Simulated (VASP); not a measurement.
# Ga3Sb (P1) in VASP: relaxation of cell and atoms with PBE

Aim: the relaxation of cell and atoms of Ga3Sb with PBE.

Program: VASP 6.6.1. These are calculated values, not measurements. Logs are shortened: lines on timing, memory, paths and dates and some standing lists are left out, and cuts for length are marked.

### 1 Starting point

The typed cell holds 8 atoms: a = 4.133 Å, b = 5.053 Å, c = 8.437 Å, α = 90.46°, β = 92.23°, γ = 92.15°.

The cell was built by a generator and needn't be a form met in nature.

### 2 Relaxation of cell and atoms, PBE

INCAR

```
SYSTEM = Ga3Sb
ALGO = Fast
EDIFF = 1E-5
EDIFFG = -0.03
ENCUT = 520
GGA = PE
IBRION = 2
ISIF = 3
ISMEAR = 0
ISYM = 0
KPAR = 4
LASPH = .TRUE.
LCHARG = .FALSE.
LREAL = Auto
LWAVE = .FALSE.
NELM = 80
NSW = 110
PREC = Normal
SIGMA = 0.15
```

KPOINTS

```
k-points
0
G
  6 5 3
  0 0 0
```

POSCAR

```
Ga3Sb
1.0
    4.1322393500      0.0431857700     -0.0185175700
   -0.2424032500      5.0475440000      0.0213909600
   -0.2897827000     -0.1168413400      8.4312421500
Ga Sb
6 2
Direct
    0.9774619400      0.5010840700      0.2596077300
    0.0784080100      0.4949152000      0.7778724600
    0.6066656000      0.4997566800      0.9966298500
    0.5271337500      0.5050230000      0.5116150400
    0.9336409700      0.9436740300      0.0066986400
    0.9721132800      0.8727344700      0.5036809900
    0.5064352800      0.0488924600      0.2529908900
    0.5076167900      0.0581706400      0.7334517700
```

Potentials or basis: VASP PAW PBE potentials, release 64 (Ga_d, Sb).

Command:

```console
$ cat potpaw_PBE.64/Ga_d/POTCAR potpaw_PBE.64/Sb/POTCAR > POTCAR
$ mpirun -np 4 vasp_std > vasp.out
```

OUTCAR:

```text
SYSTEM = Ga3Sb
   EDIFF = 1E-5
   EDIFFG = -0.03
   ENCUT = 520
   GGA = PE
   IBRION = 2
   ISIF = 3
   ISMEAR = 0
   ISYM = 0
   LASPH = .TRUE.
   LREAL = Auto
   NELM = 80
   NSW = 110
   PREC = Normal

 ion  position               nearest neighbor table
   1  0.977  0.501  0.260-   3 2.65   6 2.78   4 2.88   7 2.94   7 3.22
   2  0.078  0.495  0.778-   3 2.74   3 2.80   8 2.91   8 3.18   8 3.33
   3  0.607  0.500  0.997-   5 2.57   1 2.65   2 2.74   2 2.80   8 3.14   7 3.18
   4  0.527  0.505  0.512-   6 2.57   1 2.88   8 2.95   7 3.16
   5  0.934  0.944  0.007-   3 2.57   7 2.84   8 2.92   7 3.12
   6  0.972  0.873  0.504-   4 2.57   1 2.78   8 2.95   7 2.97   8 3.00   7 3.22
   7  0.506  0.049  0.253-   5 2.84   1 2.94   6 2.97   5 3.12   4 3.16   3 3.18   1 3.22   6 3.22

   8  0.508  0.058  0.733-   2 2.91   5 2.92   4 2.95   6 2.95   6 3.00   3 3.14   2 3.18   2 3.33

IMPORTANT INFORMATION: All symmetrisations will be switched off!
NOSYMM: (Re-)initialisation of all symmetry stuff for point group C_1.

----------------------------------------------------------------------------------------

                                     Primitive cell

  volume of cell :     175.9267

  direct lattice vectors                    reciprocal lattice vectors
     4.132239350  0.043185770 -0.018517570     0.241916473  0.011581880  0.008475199
    -0.242403250  5.047544000  0.021390960    -0.002057369  0.198006021  0.002673283
    -0.289782700 -0.116841340  8.431242150     0.000536542 -0.000476925  0.118618317

  length of vectors
     4.132506498  5.053406509  8.437029697     0.242341801  0.198034753  0.118620489

  position of ions in fractional coordinates (direct lattice)
     0.977461940  0.501084070  0.259607730
     0.078408010  0.494915200  0.777872460
     0.606665600  0.499756680  0.996629850
     0.527133750  0.505023000  0.511615040
     0.933640970  0.943674030  0.006698640
     0.972113280  0.872734470  0.503680990
     0.506435280  0.048892460  0.252990890
     0.507616790  0.058170640  0.733451770

  ion indices of the primitive-cell ions
   primitive index   ion index
                 1           1
                 2           2
                 3           3
                 4           4
                 5           5
                 6           6
                 7           7
                 8           8

----------------------------------------------------------------------------------------

 KPOINTS: k-points

Automatic generation of k-mesh.
 Grid dimensions read from file:
 generate k-points for:    6    5    3

 Generating k-lattice:

  Cartesian coordinates                     Fractional coordinates (reciprocal lattice)
     0.040319412  0.001930313  0.001412533     0.166666667 -0.000000000  0.000000000
    -0.000411474  0.039601204  0.000534657     0.000000000  0.200000000 -0.000000000
     0.000178847 -0.000158975  0.039539439     0.000000000  0.000000000  0.333333333

  Length of vectors
     0.040390300  0.039606951  0.039540163

  Shift w.r.t. Gamma in fractional coordinates (k-lattice)
     0.000000000  0.000000000  0.000000000

 Subroutine IBZKPT returns following result:
 ===========================================

 Found     46 irreducible k-points:

 Following reciprocal coordinates:
            Coordinates               Weight
  0.000000  0.000000  0.000000      1.000000
  0.166667 -0.000000 -0.000000      2.000000
  0.333333 -0.000000  0.000000      2.000000
  0.500000 -0.000000 -0.000000      1.000000
  0.000000  0.200000 -0.000000      2.000000
  0.166667  0.200000  0.000000      2.000000
[... 16 lines left out ...]
  0.000000  0.200000  0.333333      2.000000
  0.166667  0.200000  0.333333      2.000000
 [... further k-points ...]
   k-points           NKPTS =     46   k-points in BZ     NKDIM =     46   number of bands    NBANDS=     52
   number of dos      NEDOS =    301   number of ions     NIONS =      8
   total plane-waves  NPLWV =  32256
   dimension x,y,z NGX =    24 NGY =   28 NGZ =   48
   dimension x,y,z NGXF=    48 NGYF=   56 NGZF=   96
   ions per type =               6   2
   NGX,Y,Z   is equivalent  to a cutoff of   9.65,  9.21,  9.46 a.u.
   NGXF,Y,Z  is equivalent  to a cutoff of  19.31, 18.42, 18.92 a.u.
 SYSTEM =  Ga3Sb
   PREC   = normal    normal or accurate (medium, high low for compatibility)
   ISTART =      0    job   : 0-new  1-cont  2-samecut
   ICHARG =      2    charge: 1-file 2-atom 10-const
   ISPIN  =      1    spin polarized calculation?
   LNONCOLLINEAR =      F non collinear calculations
   LSORBIT =      F    spin-orbit coupling
   LASPH  =      T    aspherical Exc in radial PAW
   ENCUT  =  520.0 eV  38.22 Ry    6.18 a.u.   7.68  9.40 15.69*2*pi/ulx,y,z
   NELM   =     80;   NELMIN=  2; NELMDL= -5     # of ELM steps
   EDIFF  = 0.1E-04   stopping-criterion for ELM
   LREAL  =      T    real-space projection
   EDIFFG = -.3E-01   stopping-criterion for IOM
   NSW    =    110    number of steps for IOM
   IBRION =      2    ionic relax: 0-MD 1-quasi-New 2-CG
   NFREE  =      1    steps in history (QN), initial steepest desc. (CG)
   ISIF   =      3    stress and relaxation
   ISYM   =      0    0-nonsym 1-usesym 2-fastsym
   POTIM  = 0.5000    time-step for ionic-motion
   TEBEG  =    0.0;   TEEND  =   0.0 temperature during run
   PSTRESS=    0.0 pullay stress
   NELECT =      88.0000    total number of electrons
   NUPDOWN=      -1.0000    fix difference up-down
   EMIN   =  10.00;   EMAX   =-10.00  energy-range for DOS
   EFERMI =   0.00;   METHOD = LEGACY
   ISMEAR =     0;   SIGMA  =   0.15  broadening in eV -4-tet -1-fermi 0-gaus
   EFERMI_NEDOS =   21; number of points for ismear=-14 and -15
   IALGO  =     68    algorithm
   IMIX   =      4    mixing-type and parameters
     AMIX     =   0.40;   BMIX     =  1.00
     AMIX_MAG =   1.60;   BMIX_MAG =  1.00
  volume/ion in A,a.u.               =      21.99       148.40
  Fermi-wavevector in a.u.,A,eV,Ry     =   1.299546  2.455787 22.977804  1.688821
  Thomas-Fermi vector in A             =   2.430803
   LORBIT       =      0    0 simple, 1 ext, 2 COOP (PROOUT), +10 PAW based schemes
   GGA     = PE    functional components
   LHFCALC =     F    Hartree Fock is set to
   AEXX    =    0.0000 exact exchange contribution
   IVDW    =     0    specifies the selected vdW correction
   LEPSILON=     F    determine dielectric tensor
   LRPA    =     F    only Hartree local field effects (RPA)
 conjugate gradient relaxation of ions
 non-spin polarized calculation
 RMM-DIIS sequential band-by-band and
 Gauss-broadening in eV      SIGMA  =   0.15
  energy-cutoff  :      520.00
  volume of cell :      175.93
 maximum number of plane-waves:      4755
   NGX = 15   NGY = 19   NGZ = 31

--------------------------------------- Ionic step        1  -------------------------------------------

 number of electron      88.0000099 magnetization

 Free energy of the ion-electron system (eV)
  ---------------------------------------------------
  ext. energy  EPLUGINS =         0.00000000
  ---------------------------------------------------
  free energy    TOTEN  =       -24.85691530 eV

  energy without entropy =      -24.81746961  energy(sigma->0) =      -24.83719246

------------------------ aborting loop because EDIFF is reached ----------------------------------------

  FORCE on cell =-STRESS in cart. coord.  units (eV):
  Direction    XX          YY          ZZ          XY          YZ          ZX
  --------------------------------------------------------------------------------------
  -------------------------------------------------------------------------------------
  Total        1.7793441      2.3449743      0.9837871      1.0132694      0.1165587     -1.0595070
  in kB       16.2046174     21.3558535      8.9594218      9.2279193      1.0615084     -9.6490082
  external PRESSURE =      15.5066309 kB  Pullay stress =       0.0000000 kB
[... 107 lines left out ...]
  FREE ENERGIE OF THE ION-ELECTRON SYSTEM (eV)
  ---------------------------------------------------
  free  energy   TOTEN  =       -25.0470096185 eV

  energy  without entropy=      -25.0081015641  energy(sigma->0) =      -25.02755559

[... ionic steps 4 to 41 ...]

--------------------------------------- Ionic step       42  -------------------------------------------

 number of electron      88.0000108 magnetization

------------------------ aborting loop because EDIFF is reached ----------------------------------------

  FORCE on cell =-STRESS in cart. coord.  units (eV):
  Direction    XX          YY          ZZ          XY          YZ          ZX
  --------------------------------------------------------------------------------------
  -------------------------------------------------------------------------------------
  Total        0.3523087      0.4392478      0.3710807      0.0164489     -0.0172429     -0.0077639
  in kB        3.1905422      3.9778707      3.3605431      0.1489625     -0.1561533     -0.0703102
  external PRESSURE =       3.5096520 kB  Pullay stress =       0.0000000 kB
[... 69 lines left out ...]
  energy  without entropy=      -25.1945004432  energy(sigma->0) =      -25.20982022

--------------------------------------- Ionic step       44  -------------------------------------------

 number of electron      88.0000108 magnetization

 Free energy of the ion-electron system (eV)
  ---------------------------------------------------
  ext. energy  EPLUGINS =         0.00000000
  ---------------------------------------------------
  free energy    TOTEN  =       -25.22543668 eV

  energy without entropy =      -25.19486738  energy(sigma->0) =      -25.21015203

 E-fermi :   5.8940     XC(G=0): -10.4470

 val. band max:        5.8652739818   @ k =   0.1667   0.0000   0.3333
 cond. band min:       5.8953235909   @ k =   0.1667   0.4000   0.0000
 fundamental gap:      0.0300496091
 Fermi energy:         5.8939519746

 k-point     1 :       0.0000    0.0000    0.0000
  band No.  band energies     occupation
      1      -9.1417      2.00000
      2      -9.0974      2.00000
      3      -9.0729      2.00000
      4      -9.0625      2.00000
      5      -9.0500      2.00000
      6      -9.0459      2.00000
[... 1309 lines left out ...]
     51       9.0172      0.00000
     52       9.3445      0.00000

 [... further k-points ...]

------------------------ aborting loop because EDIFF is reached ----------------------------------------

  FORCE on cell =-STRESS in cart. coord.  units (eV):
  Direction    XX          YY          ZZ          XY          YZ          ZX
  --------------------------------------------------------------------------------------
  -------------------------------------------------------------------------------------
  Total        0.0942799      0.1982725      0.1090174      0.0249161     -0.0216794     -0.0092064
  in kB        0.8530904      1.7940650      0.9864424      0.2254532     -0.1961658     -0.0833037
  external PRESSURE =       1.2111992 kB  Pullay stress =       0.0000000 kB
[... 23 lines left out ...]
  FREE ENERGIE OF THE ION-ELECTRON SYSTEM (eV)
  ---------------------------------------------------
  free  energy   TOTEN  =       -25.2254366801 eV

  energy  without entropy=      -25.1948673753  energy(sigma->0) =      -25.21015203

 reached required accuracy - stopping structural energy minimisation
```

Run time: 14 min. Hardware: 4 MPI ranks of Intel Xeon Platinum 8488C (Sapphire Rapids), shared host; peak memory 0.34 GiB.

What came out:

- Free energy: -25.2254 eV
- Relaxed volume: 22.13 Å³/atom
- Relaxed cell: a = 4.171 Å, b = 5.077 Å, c = 8.369 Å, α = 90.05°, β = 92.40°, γ = 90.97°
- Space group after relaxing (to 0.05 Å): P1 (No. 1)
- Energy gained by relaxing: 46.1 meV/atom
- Ionic steps: 44
- Pressure after relaxing: 0.1 GPa
- Largest force after relaxing: 0.024 eV/Å
- Band gap on the k mesh: none (metal or under the smearing width)

Forces in eV/Å, atoms in the order of the input:
```
Ga   0.002 -0.002 -0.002
Ga  -0.002 -0.016 -0.004
Ga  -0.012  0.011 -0.001
Ga  -0.001  0.003  0.000
Ga  -0.004 -0.016 -0.001
Ga   0.000  0.001  0.000
Sb   0.021  0.012  0.005
Sb  -0.004  0.007  0.004
```

Stress tensor (GPa, compression positive):
```
 0.09  0.02 -0.01
 0.02  0.18 -0.02
-0.01 -0.02  0.10
```

The path:
```
step  energy change (eV)  largest force (eV/Å)  pressure (GPa)  volume (Å³)
   1              0.0000                0.8528            1.55       175.93
   3             -0.1901                0.3311           -1.48       185.64
   5             -0.2675                0.2996            0.24       178.06
   7             -0.3133                0.1788            0.17       177.45
   9             -0.3194                0.1896            0.31       177.08
  11             -0.3332                0.1160           -0.51       180.58
  13             -0.3460                0.0779           -0.20       178.92
  15             -0.3532                0.0848            0.04       177.65
  17             -0.3571                0.0941            0.06       177.42
  19             -0.3579                0.1130            0.05       177.32
  21             -0.3615                0.0831            0.28       176.87
  23             -0.3645                0.0598           -0.15       178.04
  25             -0.3641                0.0552            0.19       175.84
  27             -0.3652                0.0855            0.16       176.63
  29             -0.3653                0.0594            0.16       176.89
  31             -0.3662                0.0486            0.00       177.06
  33             -0.3675                0.0436            0.10       176.82
  35             -0.3676                0.0465            0.18       176.86
  37             -0.3679                0.0477            0.12       177.44
  39             -0.3679                0.0557            0.01       177.50
  41             -0.3679                0.0484           -0.14       177.51
  43             -0.3682                0.0475            0.14       177.10
  44             -0.3685                0.0243            0.12       177.07
```

Final structure:
```xyz
8
Lattice="4.1702 0.0865 -0.0220 -0.1913 5.0737 0.0426 -0.3047 -0.0884 8.3630" Properties=species:S:1:pos:R:3 pbc="T T T"
Ga   -0.0310    2.5361    2.1694
Ga   -0.1736    2.4763    6.4767
Ga    2.2056    2.5458    0.0525
Ga    1.9522    2.4552    4.3231
Ga    3.9627    4.8539    0.0311
Ga    3.8030    4.5942    4.1830
Sb    1.9651    0.3585    2.0855
Sb    1.7756    0.1767    6.2003
```

Levels at points of the mesh, in eV from the Fermi level:
```
           k point  band 42  band 43  band 44  band 45  band 46  band 47
(0.00, 0.00, 0.00)    -1.79    -1.59    -0.70     0.60     1.48     1.58
(0.50, 0.00, 0.00)    -1.19    -1.00    -0.78    -0.49    -0.39     0.29
```

The «fundamental gap» in VASP's log is the distance between the sampled levels on either side of the Fermi energy, which even a metal has on a finite mesh.

A second look at the settings:

There is a warning in the output of the VASP run above:

```
You have a (more or less) 'small supercell' and for smaller cells
it is recommended to use the reciprocal-space projection scheme!
The real-space optimization is not efficient for small cells and it
is also less accurate ...
Therefore, set LREAL=.FALSE. in the INCAR file.
```

LREAL = Auto evaluates the projectors on a real-space grid. That approximation is meant to save time in large cells, and LREAL = .FALSE. avoids its error.

The run was repeated with this line in the INCAR, and nothing else changed:

```
LREAL = .FALSE.
```

The warning no longer appears.

|  | first run | second run |
| --- | --- | --- |
| energy per atom, σ → 0 (eV) | -3.1513 | -3.1516 |
| relaxed volume per atom (Å³) | 22.13 | 22.15 |
| relaxed length of the first cell vector (Å) | 4.171 | 4.168 |
| relaxed length of the second cell vector (Å) | 5.077 | 5.095 |
| relaxed length of the third cell vector (Å) | 8.369 | 8.352 |

Here the values hardly move, which could only be known by checking.

Both runs used VASP 6.6.1, the later one in a build with local bug fixes. The second took 49 min on one core of an Intel Xeon 6975P-C, on a shared host.
